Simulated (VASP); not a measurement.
# SnS2: a GW gap and what it depends on

Aim: test the GW correction to the gap of SnS2. The starting structure is a computed structure from the Materials Project. The atoms were first relaxed with LDA in that cell, in a run that isn't shown, and the relaxed structure is the one below.

Calculated with VASP 6.6.1; GW on LDA orbitals, with plane waves and PAW data sets made for GW.

## Step 1: Starting point

It takes space group P-3m1 (No. 164, trigonal). Conventional cell: a = 3.674 Å, b = 3.674 Å, c = 6.229 Å, α = 90.00°, β = 90.00°, γ = 120.00°. Nearest to Sn lie 6 S at 2.57 Å. Nearest to S lie 3 Sn at 2.57 Å. Farther neighbours and most contacts between anions are not listed.

## Step 2: G0W0 (response cutoff 100 eV, 3×3×2 mesh)

It reads the orbitals and their derivatives (WAVECAR and WAVEDER) of a run with the empty bands, which follows a ground-state run; neither is shown.

File INCAR:

```
SYSTEM = SnS2
PREC = Accurate
ENCUT = 300
ISMEAR = 0
SIGMA = 0.01
LREAL = .FALSE.
GGA = CA
NBANDS = 168
ALGO = EVGW0
NELMGW = 1
ENCUTGW = 100
NOMEGA = 40
PRECFOCK = Fast
NBANDSGW = 24
LWAVE = .FALSE.
LCHARG = .FALSE.
```

File POSCAR:

```
SnS2
1.0
    3.6743056006      0.0000000000      0.0000000000
   -1.8371528003      3.1820419914      0.0000000000
    0.0000000000      0.0000000000      6.2288318400
Sn S
1 2
Direct
    0.0000000000      0.0000000000      0.0000000000
    0.6666666667      0.3333333333      0.7663313159
    0.3333333333      0.6666666667      0.2336686841
```

File KPOINTS:

```
Automatic mesh
0
Gamma
3 3 2
0 0 0
```

Potentials, in the order of the species: Sn_d_GW and S_GW (LDA family, release 64).

The run is started by

```console
> mpirun -np 4 vasp_std
```

Output:

```text
[banner, memory and clock lines left out]
running    4 mpi-ranks, on    1 nodes
 distrk:  each k-point on    4 cores,    1 groups
 distr:  one band on    1 cores,    4 groups

 POSCAR found type information on POSCAR SnS
 POSCAR found :  2 types and       3 ions
|                                                                             |
|           W    W    AA    RRRRR   N    N  II  N    N   GGGG   !!!           |
|           W    W   A  A   R    R  NN   N  II  NN   N  G    G  !!!           |
|           W    W  A    A  R    R  N N  N  II  N N  N  G       !!!           |
|           W WW W  AAAAAA  RRRRR   N  N N  II  N  N N  G  GGG   !            |
|           WW  WW  A    A  R   R   N   NN  II  N   NN  G    G                |
|           W    W  A    A  R    R  N    N  II  N    N   GGGG   !!!           |
|                                                                             |
|     The default for ENCUTGWSOFT is different in this version of VASP.       |
|     please manually set ENCUTGWSOFT =100 in the INCAR file.                 |
|                                                                             |

 LDA part: xc-table for (Slater(with rela. corr.)+CA(PZ))
 , standard interpolation
 found WAVECAR, reading the header
 POSCAR, INCAR and KPOINTS ok, starting setup
 FFT: planning ... GRIDC
 FFT: planning ... GRID_SOFT
 FFT: planning ... GRID
 reading WAVECAR
 the WAVECAR file was read successfully
 initial charge from wavefunction
 available memory per node:    181.03 GB, setting MAXMEM to    185373

 The Fermi energy was updated, please check that it is located mid-gap
 values below the HOMO (VB) or above the LUMO (CB) will cause erroneous energies
 E-fermi :   3.6511

 calculate exact exchange contribution
 the WAVEDER file was read successfully
energies w=
    0.000    0.000    0.797    0.000    1.590    0.000    2.373    0.000
    3.144    0.000    3.900    0.000    4.640    0.000    5.364    0.000
    6.071    0.000    6.764    0.000    7.445    0.000    8.116    0.000
    8.781    0.000    9.443    0.000   10.105    0.000   10.771    0.000
   11.447    0.000   12.137    0.000   12.847    0.000   13.583    0.000
   14.352    0.000   15.163    0.000   16.026    0.000   16.953    0.000
   17.960    0.000   19.065    0.000   20.294    0.000   21.677    0.000
   23.256    0.000   25.087    0.000   27.250    0.000   29.856    0.000
   33.071    0.000   37.151    0.000   42.508    0.000   49.863    0.000
   60.582    0.000   77.613    0.000  108.725    0.000  183.146    0.000
 responsefunction array rank=     184
 LDA part: xc-table for (Slater(with rela. corr.)+CA(PZ))
 , standard interpolation

 min. memory requirement per mpi rank     94.7 MB, per node    379.0 MB

 allocating  10 responsefunctions rank=   184
 shmem allocating  40 responsefunctions rank=   184
 response function shared by NCSHMEM nodes    1
 Doing           10  frequencies on each core in blocks of           40
NQ=   1    0.0000    0.0000    0.0000,
|.........|.........|.........|.........|.........|.........|.........|.........
 performed        120000 updates of chi_q(r,r)
[... 18 lines left out ...]
|.........|.........|.........|.........|.........|.........|.........|.........
 performed        980000 updates of chi_q(r,r)
 total number of BLAS operations        215.47 Gflops
 resolving degeneracies of screened two electron integrals

 calculate QP shifts <psi_nk| G(iteration)W_0 |psi_nk>: iteration 1
 entering main loop
```

Elapsed: 35 s, on 4 MPI ranks of AMD EPYC 7R43, shared host; peak memory 0.51 GiB; 1.8 min of CPU time.

The logs omit lines about the potential files and the build; timing stands in the text.

OUTCAR, selected parts (step 2):

```text
ion  position               nearest neighbor table
   1  0.000  0.000  0.000-   2 2.57   3 2.57   2 2.57   3 2.57   2 2.57   3 2.57
   2  0.667  0.333  0.766-   1 2.57   1 2.57   1 2.57
   3  0.333  0.667  0.234-   1 2.57   1 2.57   1 2.57

  LATTYP: Found a hexagonal cell.
 ALAT       =     3.6743056006
 C/A-ratio  =     1.6952405480

 Subroutine GETGRP returns: Found 12 space group operations
 (whereof 12 operations were pure point group operations)

The static configuration has the point symmetry D_3d.

 Found      6 irreducible k-points:

   k-points           NKPTS =      6   k-points in BZ     NKDIM =     18   number of bands    NBANDS=    168

   dimension x,y,z NGX =    24 NGY =   24 NGZ =   36
   dimension x,y,z NGXF=    48 NGYF=   48 NGZF=   72

   ENCUT  =  300.0 eV  22.05 Ry    4.70 a.u.   5.19  5.19  8.80*2*pi/ulx,y,z

   NELECT =      26.0000    total number of electrons

  energy-cutoff  :      300.00
  volume of cell :       72.83
      direct lattice vectors                 reciprocal lattice vectors
     3.674305601  0.000000000  0.000000000     0.272160269  0.157131804  0.000000000
    -1.837152800  3.182041991  0.000000000     0.000000000  0.314263609  0.000000000
     0.000000000  0.000000000  6.228831840     0.000000000  0.000000000  0.160543747

 k-points in reciprocal lattice and weights: Automatic mesh
   0.00000000  0.00000000  0.00000000       0.056
   0.33333333 -0.00000000  0.00000000       0.333
   0.33333333  0.33333333  0.00000000       0.111
   0.00000000  0.00000000  0.50000000       0.056
   0.33333333 -0.00000000  0.50000000       0.333
   0.33333333  0.33333333  0.50000000       0.111

 E-fermi :   3.6511

 QP shifts <psi_nk| G(iteration)W_0 |psi_nk>: iteration 1
 for sc-GW calculations column KS-energies equals QP-energies in previous step
 and V_xc(KS)=  KS-energies - (<T + V_ion + V_H > + <T+V_H+V_ion>^1  + <V_x>^1)
 k-point   1 :       0.0000    0.0000    0.0000
  band No.  KS-energies  QP-energies   sigma(KS)   V_xc(KS)     V^pw_x(r,r')   Z            occupation Imag(sigma)
    ...
     10       2.2257       1.9047     -13.8318     -13.3949     -16.1742       0.7348       2.0000       0.1538
     11       2.5954       2.3005     -13.8790     -13.4756     -16.0890       0.7311       2.0000       0.1450
     12       2.5954       2.3005     -13.8790     -13.4756     -16.0890       0.7311       2.0000       0.1450
     13       2.7105       2.3741     -13.7788     -13.3196     -16.0783       0.7325       2.0000       0.1397
     14       4.5916       5.2168     -11.4036     -12.2145      -7.7370       0.7710       0.0000      -0.0652
     15       6.2818       6.8983     -10.0101     -10.8008      -5.7431       0.7797       0.0000      -0.1078
     16       8.0440       8.8021     -10.7989     -11.7895      -6.2470       0.7653       0.0000      -0.1483
     17       8.0440       8.8021     -10.7989     -11.7895      -6.2470       0.7653       0.0000      -0.1483
    ...

 k-point   2 :       0.3333   -0.0000    0.0000
  band No.  KS-energies  QP-energies   sigma(KS)   V_xc(KS)     V^pw_x(r,r')   Z            occupation Imag(sigma)
    ...
     10       0.4002      -0.0060     -12.5115     -11.9611     -15.3132       0.7382       2.0000       0.3004
     11       0.6781       0.3148     -13.1950     -12.7025     -15.8925       0.7375       2.0000       0.2529
     12       2.4864       2.1423     -13.4704     -12.9992     -15.7672       0.7300       2.0000       0.1451
     13       2.6731       2.3745     -13.8744     -13.4679     -16.0378       0.7344       2.0000       0.1383
     14       4.7916       5.3890     -11.3964     -12.1835      -7.8020       0.7590       0.0000      -0.0738
     15       7.3814       8.0110     -10.1771     -10.9899      -5.8478       0.7746       0.0000      -0.1290
     16       9.0888       9.8558     -10.9711     -11.9861      -6.3195       0.7556       0.0000      -0.1846
     17       9.1776       9.7017      -9.4430     -10.1227      -5.0019       0.7710       0.0000      -0.1612
    ...

 k-point   3 :       0.3333    0.3333    0.0000
  band No.  KS-energies  QP-energies   sigma(KS)   V_xc(KS)     V^pw_x(r,r')   Z            occupation Imag(sigma)
    ...
     10      -0.7397      -1.1744     -12.6150     -12.0405     -15.5771       0.7567       2.0000       0.3991
     11      -0.3605      -0.7870     -12.7048     -12.1347     -15.5300       0.7481       2.0000       0.3378
     12       1.7997       1.4337     -12.8931     -12.3884     -15.3373       0.7253       2.0000       0.1868
     13       1.7997       1.4337     -12.8931     -12.3884     -15.3373       0.7253       2.0000       0.1868
     14       5.0576       5.6448     -11.2962     -12.0701      -7.8126       0.7586       0.0000      -0.0748
     15       9.6083      10.3872     -11.3362     -12.3693      -6.5955       0.7539       0.0000      -0.2236
     16       9.6083      10.3872     -11.3362     -12.3693      -6.5955       0.7539       0.0000      -0.2236
     17      10.3422      11.1615     -11.6271     -12.7270      -6.4578       0.7449       0.0000      -0.2951
    ...

 k-point   4 :       0.0000    0.0000    0.5000
  band No.  KS-energies  QP-energies   sigma(KS)   V_xc(KS)     V^pw_x(r,r')   Z            occupation Imag(sigma)
    ...
     10       2.1876       1.8643     -13.8136     -13.3727     -16.1754       0.7332       2.0000       0.1566
     11       2.1876       1.8643     -13.8136     -13.3727     -16.1754       0.7332       2.0000       0.1566
     12       2.6606       2.3672     -13.9361     -13.5356     -16.1274       0.7326       2.0000       0.1414
     13       2.6606       2.3672     -13.9361     -13.5356     -16.1274       0.7326       2.0000       0.1414
     14       5.5470       6.2385     -12.2048     -13.1134      -8.3752       0.7611       0.0000      -0.0947
     15       6.3185       6.9379     -10.0964     -10.8926      -5.8175       0.7779       0.0000      -0.1077
     16       7.9059       8.6508     -10.6904     -11.6600      -6.1968       0.7682       0.0000      -0.1403
     17       7.9059       8.6508     -10.6904     -11.6600      -6.1968       0.7682       0.0000      -0.1403
    ...

[... 2 further parts left out ...]
```

G0W0 (response cutoff 100 eV, 3×3×2 mesh): the quasiparticle gap on this mesh is 2.842 eV, +0.961 eV from the LDA gap on the same points, with 168 bands.

## Step 3: G0W0 (response cutoff 160 eV, 3×3×2 mesh)

It reads the orbitals and their derivatives (WAVECAR and WAVEDER) of a run with the empty bands, which follows a ground-state run; neither is shown.

Edit INCAR of step 2 so:

```diff
@@ -7,6 +7,6 @@
 GGA = CA
-NBANDS = 168
+NBANDS = 336
 ALGO = EVGW0
 NELMGW = 1
-ENCUTGW = 100
+ENCUTGW = 160
 NOMEGA = 40
```

POSCAR is that of step 2.

KPOINTS is that of step 2.

The run is started by

```console
> mpirun -np 4 vasp_std
```

Output:

```text
[banner, memory and clock lines left out]
running    4 mpi-ranks, on    1 nodes
[...]
|                                                                             |
|           W    W    AA    RRRRR   N    N  II  N    N   GGGG   !!!           |
|           W    W   A  A   R    R  NN   N  II  NN   N  G    G  !!!           |
|           W    W  A    A  R    R  N N  N  II  N N  N  G       !!!           |
|           W WW W  AAAAAA  RRRRR   N  N N  II  N  N N  G  GGG   !            |
|           WW  WW  A    A  R   R   N   NN  II  N   NN  G    G                |
|           W    W  A    A  R    R  N    N  II  N    N   GGGG   !!!           |
|                                                                             |
|     The default for ENCUTGWSOFT is different in this version of VASP.       |
|     please manually set ENCUTGWSOFT =160 in the INCAR file.                 |
|                                                                             |

 LDA part: xc-table for (Slater(with rela. corr.)+CA(PZ))
[...]
total number of BLAS operations        225.26 Gflops
NQ=   2    0.3333   -0.0000    0.0000,
|.........|.........|.........|.........|.........|.........|.........|.........
[... 15 lines left out ...]
|.........|.........|.........|.........|.........|.........|.........|.........
 performed       2000000 updates of chi_q(r,r)
 total number of BLAS operations       1817.52 Gflops
 resolving degeneracies of screened two electron integrals

 calculate QP shifts <psi_nk| G(iteration)W_0 |psi_nk>: iteration 1
 entering main loop
[key lines of the parts left out:]
E-fermi :   3.6511
```

The job ended after 1.7 min (4 MPI ranks; peak memory 0.92 GiB).

OUTCAR, selected parts (step 3):

```text
 QP shifts <psi_nk| G(iteration)W_0 |psi_nk>: iteration 1
 for sc-GW calculations column KS-energies equals QP-energies in previous step
 and V_xc(KS)=  KS-energies - (<T + V_ion + V_H > + <T+V_H+V_ion>^1  + <V_x>^1)
 k-point   1 :       0.0000    0.0000    0.0000
  band No.  KS-energies  QP-energies   sigma(KS)   V_xc(KS)     V^pw_x(r,r')   Z            occupation Imag(sigma)
    ...
     10       2.2257       1.6867     -14.1307     -13.3949     -16.1742       0.7325       2.0000       0.1264
     11       2.5954       2.0858     -14.1751     -13.4756     -16.0890       0.7286       2.0000       0.1270
     12       2.5954       2.0858     -14.1751     -13.4756     -16.0890       0.7286       2.0000       0.1270
     13       2.7105       2.1529     -14.0830     -13.3196     -16.0783       0.7303       2.0000       0.1193
     14       4.5916       5.0355     -11.6372     -12.2145      -7.7370       0.7688       0.0000      -0.0809
     15       6.2818       6.7618     -10.1840     -10.8008      -5.7431       0.7782       0.0000      -0.1279
     16       8.0440       8.6400     -11.0093     -11.7895      -6.2470       0.7640       0.0000      -0.1602
     17       8.0440       8.6400     -11.0093     -11.7895      -6.2470       0.7640       0.0000      -0.1602
    ...

[... 1 part as in an earlier step ...]

[... 2 further parts left out ...]
[key lines of the parts left out:]
E-fermi :   3.6511
```

G0W0 (response cutoff 160 eV, 3×3×2 mesh): the quasiparticle gap on this mesh is 2.879 eV, +0.998 eV from the LDA gap on the same points, with 336 bands.

## Step 4: G0W0 (response cutoff 240 eV, 3×3×2 mesh)

It reads the orbitals and their derivatives (WAVECAR and WAVEDER) of a run with the empty bands, which follows a ground-state run; neither is shown.

Edit INCAR of step 3 so:

```diff
@@ -7,6 +7,6 @@
 GGA = CA
-NBANDS = 336
+NBANDS = 616
 ALGO = EVGW0
 NELMGW = 1
-ENCUTGW = 160
+ENCUTGW = 240
 NOMEGA = 40
```

POSCAR is that of step 3.

KPOINTS is that of step 3.

The run is started by

```console
> mpirun -np 4 vasp_std
```

Output:

```text
[banner, memory and clock lines left out]
running    4 mpi-ranks, on    1 nodes
[...]
|                                                                             |
|           W    W    AA    RRRRR   N    N  II  N    N   GGGG   !!!           |
|           W    W   A  A   R    R  NN   N  II  NN   N  G    G  !!!           |
|           W    W  A    A  R    R  N N  N  II  N N  N  G       !!!           |
|           W WW W  AAAAAA  RRRRR   N  N N  II  N  N N  G  GGG   !            |
|           WW  WW  A    A  R   R   N   NN  II  N   NN  G    G                |
|           W    W  A    A  R    R  N    N  II  N    N   GGGG   !!!           |
|                                                                             |
|     The default for ENCUTGWSOFT is different in this version of VASP.       |
|     please manually set ENCUTGWSOFT =240 in the INCAR file.                 |
|                                                                             |

 LDA part: xc-table for (Slater(with rela. corr.)+CA(PZ))
[...]
total number of BLAS operations       1336.95 Gflops
NQ=   2    0.3333   -0.0000    0.0000,
|.........|.........|.........|.........|.........|.........|.........|.........
 performed       1273000 updates of chi_q(r,r)
 total number of BLAS operations       3761.34 Gflops
NQ=   3    0.3333    0.3333    0.0000,
|.........|.........|.........|.........|.........|.........|.........|.........
 performed       1850000 updates of chi_q(r,r)
 total number of BLAS operations       5425.65 Gflops
NQ=   4    0.0000    0.0000    0.5000,
|.........|.........|.........|.........|.........|.........|.........|.........
 performed       2309000 updates of chi_q(r,r)
 total number of BLAS operations       6820.87 Gflops
NQ=   5    0.3333   -0.0000    0.5000,
|.........|.........|.........|.........|.........|.........|.........|.........
 performed       3123000 updates of chi_q(r,r)
 total number of BLAS operations       9309.26 Gflops
NQ=   6    0.3333    0.3333    0.5000,
|.........|.........|.........|.........|.........|.........|.........|.........
 performed       3700000 updates of chi_q(r,r)
 total number of BLAS operations      11007.02 Gflops
 resolving degeneracies of screened two electron integrals

 calculate QP shifts <psi_nk| G(iteration)W_0 |psi_nk>: iteration 1
 entering main loop
[key lines of the parts left out:]
E-fermi :   3.6511
```

Wall time 8.4 min (4 MPI ranks); peak memory 1.9 GiB; 27 min of CPU time.

Parts of OUTCAR (step 4):

```text
 QP shifts <psi_nk| G(iteration)W_0 |psi_nk>: iteration 1
 for sc-GW calculations column KS-energies equals QP-energies in previous step
 and V_xc(KS)=  KS-energies - (<T + V_ion + V_H > + <T+V_H+V_ion>^1  + <V_x>^1)
 k-point   1 :       0.0000    0.0000    0.0000
  band No.  KS-energies  QP-energies   sigma(KS)   V_xc(KS)     V^pw_x(r,r')   Z            occupation Imag(sigma)
    ...
     10       2.2257       1.5603     -14.3021     -13.3949     -16.1742       0.7335       2.0000       0.0802
     11       2.5954       1.9594     -14.3500     -13.4756     -16.0890       0.7275       2.0000       0.0776
     12       2.5954       1.9594     -14.3500     -13.4756     -16.0890       0.7275       2.0000       0.0776
     13       2.7105       2.0273     -14.2559     -13.3196     -16.0783       0.7297       2.0000       0.0710
     14       4.5916       4.9189     -11.7886     -12.2145      -7.7370       0.7685       0.0000      -0.1123
     15       6.2818       6.6781     -10.2914     -10.8008      -5.7431       0.7778       0.0000      -0.1517
     16       8.0440       8.5397     -11.1387     -11.7895      -6.2470       0.7618       0.0000      -0.1817
     17       8.0440       8.5397     -11.1387     -11.7895      -6.2470       0.7618       0.0000      -0.1817
    ...

[... 1 part as in an earlier step ...]

[... 2 further parts left out ...]
[key lines of the parts left out:]
E-fermi :   3.6511
```

G0W0 (response cutoff 240 eV, 3×3×2 mesh): the quasiparticle gap on this mesh is 2.890 eV, +1.009 eV from the LDA gap on the same points, with 616 bands.

## Rerun on a finer frequency grid

VASP gave no warning about it, but the frequency grid of the run of step 3 is coarse. The input set NOMEGA = 40 and nothing else about the grid, which reaches 186 eV with a spacing of 0.66 eV near 10 eV. Unless CSHIFT is set, fewer frequencies also mean a wider broadening of the response, and a wide broadening shifts the quasiparticle levels.

The cure is more frequencies, with the end of the grid's dense part (OMEGAMAX) set by hand. CSHIFT is fixed as well, or the broadening would change with every grid. After a fresh ground state and empty bands, the GW step runs with these changes:

```diff
-NOMEGA = 40
+NOMEGA = 384
+MAXMEM = 1400
+OMEGAMAX = 30
+CSHIFT = 0.2
```

MAXMEM only caps each rank's memory. Started by `mpirun -np 8 vasp_std`, it gives these band edges in OUTCAR:

```text
 k-point   2 :       0.3333    0.0000    0.0000
  band No.  KS-energies  QP-energies   sigma(KS)   V_xc(KS)     V^pw_x(r,r')   Z            occupation Imag(sigma)
    ...
     13       2.6731       2.1846     -14.1444     -13.4679     -16.0378       0.7220       2.0000       0.0153
    ...
 k-point   1 :       0.0000    0.0000    0.0000
  band No.  KS-energies  QP-energies   sigma(KS)   V_xc(KS)     V^pw_x(r,r')   Z            occupation Imag(sigma)
    ...
     14       4.5916       5.0165     -11.6606     -12.2145      -7.7370       0.7671       0.0000      -0.0588
```

The series that tests it:

| run | NOMEGA | OMEGAMAX (eV) | CSHIFT (eV) | spacing near 10 eV (eV) | gap (eV) | wall time |
| --- | --- | --- | --- | --- | --- | --- |
| first run | 40 | default | default | 0.66 | 2.879 | 1.7 min |
| the same again | 40 | default | default | 0.66 | 2.879 | 34 s |
| test | 192 | 30 | 0.4 | 0.29 | 2.848 | 57 s |
| test | 192 | 30 | 0.2 | 0.29 | 2.835 | 59 s |
| rerun | 384 | 30 | 0.2 | 0.15 | 2.832 | 99 s |

Doubling the grid from 192 to 384 points moves the gap by 3 meV. Halving the broadening from 0.4 to 0.2 eV moves it by 13 meV. That leaves about 0.02 eV of doubt from the frequency integration. The first run was on 4 MPI ranks of AMD EPYC 7R43 (Zen 3), shared host. The new runs used another build of VASP 6.6.1, on 8 MPI ranks of AMD EPYC (Zen 4) in a virtual machine, shared host.

Each of these GW runs was repeated in this way:

| run | first gap (eV) | rerun (eV) | change (eV) | direct gap (eV) | NOMEGA | last doubling (eV) | wall time, on various hosts |
| --- | --- | --- | --- | --- | --- | --- | --- |
| G0W0 on LDA, 168 bands, ENCUTGW 100 eV (step 2) | 2.842 | 2.817 | -0.025 | 2.843 → 2.821 | 40 → 384 | 0.000 | 35 s (4 ranks) → 46 s (8 ranks) |
| G0W0 on LDA, 336 bands, ENCUTGW 160 eV (step 3) | 2.879 | 2.832 | -0.047 | 2.883 → 2.838 | 40 → 384 | -0.003 | 1.7 min (4 ranks) → 99 s (8 ranks) |
| G0W0 on LDA, 616 bands, ENCUTGW 240 eV (step 4) | 2.890 | 2.846 | -0.044 | 2.892 → 2.853 | 40 → 384 | +0.005 | 8.4 min (4 ranks) → 6.4 min (28 ranks) |

The coarse grids put every gap too high, by 0.03 to 0.05 eV. The reruns' values replace them. Differences between these gaps change by up to 0.022 eV. Anything else that rests on VASP's first quasiparticle levels still carries the first grid's error. Convergence in the bands, the response cutoff and the k mesh is a separate matter, which this test doesn't settle.

[end of part 1 of 2]

[Lines on the potential files, build, host, timing and source positions are cut from VASP's logs without a mark.]

[Logs are printed without paths, hosts, clocks, repeated set-up lines and the standing remarks that a program may print on its own settings, such as how far it seeks lower states.]

[Hosts, paths, dates, database ids (printed as entryN), source tags and the programs' standing remarks are cut or masked in the printed files.]
